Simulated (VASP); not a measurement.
# PrRu2 (P1) in VASP: single point with PBE

Aim: the single point of PrRu2 with PBE.

Everything below comes from runs of VASP 6.6.1. Logs are shortened: lines on timing, memory, paths and dates and some standing lists are left out, and cuts for length are marked.

### Step 1. The cell of the first run

The typed cell holds 6 atoms: a = 9.247 Å, b = 4.599 Å, c = 4.718 Å, α = 65.05°, β = 60.38°, γ = 62.10°.

### Step 2. Single point, PBE

The input, INCAR:

```
PREC = Accurate
ENCUT = 600
EDIFF = 1E-6
ISMEAR = -1
SIGMA = 0.15
LREAL = False
LASPH = True
NELM = 200
ALGO = Normal
ISIF = 2
LWAVE = False
LCHARG = False
GGA = PE
NBANDS = 50
GGA_COMPAT = False
LMAXMIX = 6
```

The input, KPOINTS:

```
Automatic mesh
0
Gamma
  1 2 2
  0.5 0.5 0.5
```

The input, POSCAR:

```
PrRu2
1.0
   -6.6591480000     -0.0997340000      6.4144820000
    0.1513270000      3.1905000000      3.3087010000
   -3.4520230000      3.2114890000     -0.1723170000
Pr Ru
2 4
Direct
    0.1235555000      0.1739290000      0.8695550000
    0.6235555000      0.1739290000      0.8695550000
    0.3204675000      0.5780000000      1.2428970000
    0.4258760000      0.7921380000      1.4686990000
    0.8204675000      0.5780000000      1.2428970000
    0.9258760000      0.7921380000      1.4686990000
```

Potentials or basis: VASP PAW PBE potentials, release 64 (Pr, Ru_pv).

Launch:

```bash
$ cat potpaw_PBE.64/Pr/POTCAR potpaw_PBE.64/Ru_pv/POTCAR > POTCAR
$ mpirun -np 1 vasp_std > vasp.out
```

OUTCAR:

```text
PREC = Accurate
   ENCUT = 600
   EDIFF = 1E-6
   ISMEAR = -1
   LREAL = False
   LASPH = True
   NELM = 200
   ISIF = 2
   GGA = PE

 ion  position               nearest neighbor table
   1  0.124  0.174  0.870-   5 2.72   4 2.73   6 2.85   3 2.89   3 2.95   6 3.00
   2  0.624  0.174  0.870-   3 2.72   6 2.73   4 2.85   5 2.89   5 2.95   4 3.00
   3  0.320  0.578  0.243-   4 2.42   2 2.72   1 2.89   1 2.95   6 3.02   4 3.10   4 3.10
   4  0.426  0.792  0.469-   3 2.42   1 2.73   2 2.85   2 3.00   5 3.02   3 3.10   3 3.10
   5  0.820  0.578  0.243-   6 2.42   1 2.72   2 2.89   2 2.95   4 3.02   6 3.10   6 3.10
   6  0.926  0.792  0.469-   5 2.42   2 2.73   1 2.85   1 3.00   3 3.02   5 3.10   5 3.10

  LATTYP: Found a triclinic cell.
 ALAT       =     4.5988794742
 B/A-ratio  =     1.0894382949
 C/A-ratio  =     1.7435929778
 COS(alpha) =     0.0137921696
 COS(beta)  =     0.2821780324
 COS(gamma) =     0.5206292339

  Lattice vectors:

 A1 = (   0.1513270000,   3.1905000000,   3.3087010000)
 A2 = (   3.6033500000,  -0.0209890000,   3.4810180000)
 A3 = (   3.3584520000,   6.5017230000,  -3.2780980000)

Analysis of symmetry for initial positions (statically):
=====================================================================
 Subroutine PRICEL returns following result:

  LATTYP: Found a triclinic cell.
 ALAT       =     4.6233045077
 B/A-ratio  =     2.4634211139
 C/A-ratio  =     1.0204889382
 COS(alpha) =     0.0172948270
 COS(beta)  =     0.4942469494
 COS(gamma) =     0.8241311771

  Lattice vectors:

 A1 = (   3.3295740000,   0.0498670000,  -3.2072410000)
 A2 = (   6.6880260000,   6.5515900000,  -6.4853390000)
 A3 = (   3.4520230000,  -3.2114890000,   0.1723170000)

   2 primitive cells build up your supercell.

 Routine SETGRP: Setting up the symmetry group for a
 triclinic supercell.

 Subroutine GETGRP returns: Found  1 space group operations
 (whereof  1 operations were pure point group operations)
 out of a pool of  2 trial point group operations.

The static configuration has the point symmetry C_1 .

Analysis of symmetry for dynamics (positions and initial velocities):
=====================================================================
 Subroutine PRICEL returns following result:

  LATTYP: Found a triclinic cell.
 ALAT       =     4.6233045077
 B/A-ratio  =     2.4634211139
 C/A-ratio  =     1.0204889382
 COS(alpha) =     0.0172948270
 COS(beta)  =     0.4942469494
 COS(gamma) =     0.8241311771

  Lattice vectors:

 A1 = (   3.3295740000,   0.0498670000,  -3.2072410000)
 A2 = (   6.6880260000,   6.5515900000,  -6.4853390000)
 A3 = (   3.4520230000,  -3.2114890000,   0.1723170000)

   2 primitive cells build up your supercell.

 Routine SETGRP: Setting up the symmetry group for a
 triclinic supercell.

 Subroutine GETGRP returns: Found  1 space group operations
 (whereof  1 operations were pure point group operations)
 out of a pool of  2 trial point group operations.

The dynamic configuration has the point symmetry C_1 .

 Subroutine INISYM returns: Found  1 space group operations
 (whereof  1 operations are pure point group operations),
 and found     2 'primitive' translations

----------------------------------------------------------------------------------------

                                     Primitive cell

  volume of cell :      74.6606

  direct lattice vectors                    reciprocal lattice vectors
     3.329574000  0.049867000 -3.207241000    -0.263842702 -0.315293633 -0.590603122
     6.688026000  6.551590000 -6.485339000     0.137842871  0.155975411  0.145525723
     3.452023000 -3.211489000  0.172317000     0.277109132  0.001919419  0.287708681

  length of vectors
     4.623304508 11.389145940  4.718031108     0.719607597  0.253981735  0.399461438

  position of ions in fractional coordinates (direct lattice)
     0.231102000  0.173929000  0.304374000
     0.625065000  0.578000000  0.335103000
     0.771834000  0.792138000  0.323439000

  ion indices of the primitive-cell ions
   primitive index   ion index
                 1           1
                 2           3
                 3           6

----------------------------------------------------------------------------------------

 KPOINTS: Automatic mesh

Automatic generation of k-mesh.
 Grid dimensions read from file:
 generate k-points for:    1    2    2

 Generating k-lattice:

  Cartesian coordinates                     Fractional coordinates (reciprocal lattice)
    -0.074842955 -0.076316300  0.077012977     1.000000000 -0.000000000  0.000000000
     0.068921435  0.077987705  0.072762861     0.000000000  0.500000000  0.000000000
    -0.069633131  0.077027996 -0.071091479     0.000000000  0.000000000  0.500000000

  Length of vectors
     0.131744617  0.126990867  0.125841501

  Shift w.r.t. Gamma in fractional coordinates (k-lattice)
     0.500000000  0.500000000  0.500000000

 Subroutine IBZKPT returns following result:
 ===========================================

 Found      2 irreducible k-points:

 Following reciprocal coordinates:
            Coordinates               Weight
  0.500000  0.250000  0.250000      2.000000
  0.500000 -0.250000  0.250000      2.000000
   k-points           NKPTS =      2   k-points in BZ     NKDIM =      2   number of bands    NBANDS=     50
   number of dos      NEDOS =    301   number of ions     NIONS =      6
   total plane-waves  NPLWV = 128000
   dimension x,y,z NGX =    80 NGY =   40 NGZ =   40
   dimension x,y,z NGXF=   160 NGYF=   80 NGZF=   80
   ions per type =               2   4
   NGX,Y,Z   is equivalent  to a cutoff of  14.38, 14.46, 14.09 a.u.
   NGXF,Y,Z  is equivalent  to a cutoff of  28.77, 28.92, 28.19 a.u.
 SYSTEM =  unknown system
   PREC   = accura    normal or accurate (medium, high low for compatibility)
   ISTART =      0    job   : 0-new  1-cont  2-samecut
   ICHARG =      2    charge: 1-file 2-atom 10-const
   ISPIN  =      1    spin polarized calculation?
   LNONCOLLINEAR =      F non collinear calculations
   LSORBIT =      F    spin-orbit coupling
   LASPH  =      T    aspherical Exc in radial PAW
   ENCUT  =  600.0 eV  44.10 Ry    6.64 a.u.  18.47  9.19  9.42*2*pi/ulx,y,z
   NELM   =    200;   NELMIN=  2; NELMDL= -5     # of ELM steps
   EDIFF  = 0.1E-05   stopping-criterion for ELM
   LREAL  =      F    real-space projection
   EDIFFG = 0.1E-04   stopping-criterion for IOM
   NSW    =      0    number of steps for IOM
   IBRION =     -1    ionic relax: 0-MD 1-quasi-New 2-CG
   NFREE  =      0    steps in history (QN), initial steepest desc. (CG)
   ISIF   =      2    stress and relaxation
   ISYM   =      2    0-nonsym 1-usesym 2-fastsym
   POTIM  = 0.5000    time-step for ionic-motion
   TEBEG  =    0.0;   TEEND  =   0.0 temperature during run
   PSTRESS=    0.0 pullay stress
   NELECT =      82.0000    total number of electrons
   NUPDOWN=      -1.0000    fix difference up-down
   EMIN   =  10.00;   EMAX   =-10.00  energy-range for DOS
   EFERMI =   0.00;   METHOD = LEGACY
   ISMEAR =    -1;   SIGMA  =   0.15  broadening in eV -4-tet -1-fermi 0-gaus
   EFERMI_NEDOS =   21; number of points for ismear=-14 and -15
   IALGO  =     38    algorithm
   IMIX   =      4    mixing-type and parameters
     AMIX     =   0.40;   BMIX     =  1.00
     AMIX_MAG =   1.60;   BMIX_MAG =  1.00
  volume/ion in A,a.u.               =      24.89       167.94
  Fermi-wavevector in a.u.,A,eV,Ry     =   1.340620  2.533404 24.453234  1.797262
  Thomas-Fermi vector in A             =   2.468918
   LORBIT       =      0    0 simple, 1 ext, 2 COOP (PROOUT), +10 PAW based schemes
   GGA     = PE    functional components
   LHFCALC =     F    Hartree Fock is set to
   AEXX    =    0.0000 exact exchange contribution
   IVDW    =     0    specifies the selected vdW correction
   LEPSILON=     F    determine dielectric tensor
   LRPA    =     F    only Hartree local field effects (RPA)
 non-spin polarized calculation
  energy-cutoff  :      600.00
  volume of cell :      149.32
 maximum number of plane-waves:      4987
 NGX is ok and might be reduce to    72
   NGX = 37   NGY = 19   NGZ = 19

 number of electron      81.9999996 magnetization

 Free energy of the ion-electron system (eV)
  ---------------------------------------------------
  ext. energy  EPLUGINS =         0.00000000
  ---------------------------------------------------
  free energy    TOTEN  =       -45.08868840 eV

  energy without entropy =      -43.58534806  energy(sigma->0) =      -44.33701823

 E-fermi :   6.1158     XC(G=0): -10.6895

 val. band max:        6.0002325366   @ k =   0.5000   0.2500   0.2500
 cond. band min:       6.1317544569   @ k =   0.5000  -0.2500   0.2500
 fundamental gap:      0.1315219203
 Fermi energy:         6.1157785884

 k-point     1 :       0.5000    0.2500    0.2500
  band No.  band energies     occupation
      1     -36.3991      2.00000
      2     -36.3977      2.00000
      3     -35.9796      2.00000
      4     -35.9750      2.00000
      5     -35.9610      2.00000
      6     -35.9584      2.00000
[... 42 lines left out ...]
     49       6.6040      0.07432
     50       6.6627      0.05086

 k-point     2 :       0.5000   -0.2500    0.2500
  band No.  band energies     occupation
      1     -36.3993      2.00000
      2     -36.3990      2.00000
      3     -35.9799      2.00000
      4     -35.9794      2.00000
      5     -35.9547      2.00000
      6     -35.9534      2.00000
[... 42 lines left out ...]
     49       6.6844      0.04417
     50       6.7082      0.03780

------------------------ aborting loop because EDIFF is reached ----------------------------------------

  FORCE on cell =-STRESS in cart. coord.  units (eV):
  Direction    XX          YY          ZZ          XY          YZ          ZX
  --------------------------------------------------------------------------------------
  -------------------------------------------------------------------------------------
  Total      -11.1251240    -12.5658180    -10.6371630      0.8459797     -0.3455662      1.6132837
  in kB     -119.3697235   -134.8280003   -114.1340280      9.0771454     -3.7078371     17.3101194
  external PRESSURE =    -122.7772506 kB  Pullay stress =       0.0000000 kB

 VOLUME and BASIS-vectors are now :
 -----------------------------------------------------------------------------
  energy-cutoff  :      600.00
  volume of cell :      149.32
      direct lattice vectors                 reciprocal lattice vectors
    -6.659148000 -0.099734000  6.414482000    -0.074842955 -0.076316300  0.077012977
     0.151327000  3.190500000  3.308701000     0.137842871  0.155975411  0.145525723
    -3.452023000  3.211489000 -0.172317000    -0.139266261  0.154055992 -0.142182958

 POSITION                                       TOTAL-FORCE (eV/Angst)
 -----------------------------------------------------------------------------------
     -3.79818      3.33516      1.21818         0.152411      0.013473      0.161195
     -7.12775      3.28530      4.42543         0.152411      0.013473      0.161195
     -2.88506      2.59221      3.92621        -0.172673     -0.235130     -0.123001
     -4.33406      3.99006      5.27196         0.020262      0.221657     -0.038195
     -6.21463      2.54234      7.13345        -0.172673     -0.235130     -0.123001
     -7.66363      3.94020      8.47920         0.020262      0.221657     -0.038195
 -----------------------------------------------------------------------------------
    total drift:                                0.000988      0.001571      0.000892

  FREE ENERGIE OF THE ION-ELECTRON SYSTEM (eV)
  ---------------------------------------------------
  free  energy   TOTEN  =       -45.0886884019 eV

  energy  without entropy=      -43.5853480558  energy(sigma->0) =      -44.33701823
```

It took 8.5 min on 1 thread of Intel Xeon (Emerald Rapids), shared host; peak memory 0.34 GiB.

What came out:

```yaml
Free_energy: -45.0887 eV
Pressure: -12.3 GPa
Largest_force: 0.317 eV/Å
Band_gap_on_the_k_mesh: zero (filled and empty bands touch)
```

Forces on the atoms (eV/Å):
```
Pr   0.152  0.013  0.161
Pr   0.152  0.013  0.161
Ru  -0.173 -0.235 -0.123
Ru   0.020  0.222 -0.038
Ru  -0.173 -0.235 -0.123
Ru   0.020  0.222 -0.038
```

Stress tensor (GPa, compression positive):
```
-11.94   0.91   1.73
  0.91 -13.48  -0.37
  1.73  -0.37 -11.41
```

Caveat: the k points lie up to 0.83 Å⁻¹ apart, too coarse for converged energies, forces and pressures; the highest band isn't always empty, so the run may have too few bands; spin-orbit coupling is left out, which moves the levels of the heavy elements; semilocal functionals describe open f shells poorly, which spoils levels, moments and volumes. Spin polarisation is off, so any magnetic state and its effect on volume and gap are missing.

The gap in the log of VASP goes by the Fermi energy; the results here count the filled bands.

A closer look at the VASP input:

There is a warning in the output of the VASP run above:

```
Your highest band is occupied at some k-points! Unless you are
performing a calculation for an insulator or semiconductor, without
unoccupied bands, you have included TOO FEW BANDS!! Please increase
the parameter NBANDS in file INCAR to ensure that the highest band
is unoccupied at all k-points. It is always recommended to include
a few unoccupied bands to accelerate the convergence of
molecular-dynamics runs (even for insulators or semiconductors),
since the presence of unoccupied bands improves wavefunction
prediction and helps to suppress 'band-crossings'.
```

With 50 bands the highest one wasn't always empty. A run without an empty band can't tell whether further states should be occupied, and if they should, its results are off.

So the calculation was run again with this line in the INCAR, all else as before:

```
NBANDS = 70
```

The warning no longer appears.

|  | first run | second run |
| --- | --- | --- |
| energy per atom, σ → 0 (eV) | -7.3895 | -7.3864 |
| largest force on an atom (eV/Å) | 0.317 | 0.314 |

With the change the energy per atom rises by 0.0031 eV. As far as this setting goes, the second run's values are the better ones. The other settings and the input cell are as before, and weren't tested.

Both runs used VASP 6.6.1, the later one in a build with local bug fixes that don't change this comparison. The second took 89 s on one core of an Intel Xeon 6975P-C, on a shared host.
